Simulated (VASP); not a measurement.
Input of a VASP 6.6.1 run:

The input INCAR:

```
  PREC = Accurate
  ENCUT = 520
  EDIFF = 1E-8
  ISMEAR = 0
  SIGMA = 0.15
  LREAL = False
  LASPH = True
  NELM = 60
  ALGO = Normal
  ISIF = 2
  LWAVE = False
  LCHARG = True
  GGA = PS
  IBRION = 8
  NSW = 1
```

File KPOINTS:

```
Automatic mesh
0
Gamma
  24 24 24
```

Contents of POSCAR:

```
WC
1.0
    0.0000000000      2.1726853742      2.1726853742
    2.1726853742      0.0000000000      2.1726853742
    2.1726853742      2.1726853742      0.0000000000
W C
1 1
Direct
    0.0000000000      0.0000000000      0.0000000000
    0.5000000000      0.5000000000      0.5000000000
```

Potentials or basis: VASP PAW PBE potentials, release 64 (W_sv, C).

The run is started by

```sh
$ cat potpaw_PBE.64/W_sv/POTCAR potpaw_PBE.64/C/POTCAR > POTCAR
$ mpirun -np 1 vasp_std > vasp.out
```

Task: What does it give for the highest phonon frequency at Γ?

Result: 425 cm⁻¹.

Phonon frequencies in cm⁻¹ (negative: imaginary):
```tsv
q point	frequencies
(0.000, 0.000, 0.000)	0 0 0 425 425 425
```

Caveat: the cell stands under pressure or tension, which shifts response properties.

Timing: the PBEsol phonon run behind this took 10 min (wall time) on one MPI rank of Intel Xeon 8259CL. The host was shared with other jobs, which can slow a run.

A second look at the settings:

The output of the VASP run above holds a warning:

```
Your highest band is occupied at some k-points! Unless you are
performing a calculation for an insulator or semiconductor, without
unoccupied bands, you have included TOO FEW BANDS!! Please increase
the parameter NBANDS in file INCAR to ensure that the highest band
is unoccupied at all k-points. It is always recommended to include
a few unoccupied bands to accelerate the convergence of
molecular-dynamics runs (even for insulators or semiconductors),
since the presence of unoccupied bands improves wavefunction
prediction and helps to suppress 'band-crossings'.
```

With 13 bands the highest one wasn't always empty. A run without an empty band can't tell whether further states should be occupied, and if they should, its results are off.

So the calculation was run again with this line in the INCAR, and nothing else changed:

```
NBANDS = 19
```

The warning no longer appears.

|  | first run | second run |
| --- | --- | --- |
| highest mode of the calculated cell (cm⁻¹) | 425 | 425 |

Here the values hardly move, which could only be known by checking.

Both runs used VASP 6.6.1, the later one in a build with local bug fixes. The second took 9.2 min on one core of an Intel Xeon 6975P-C, on a shared host.
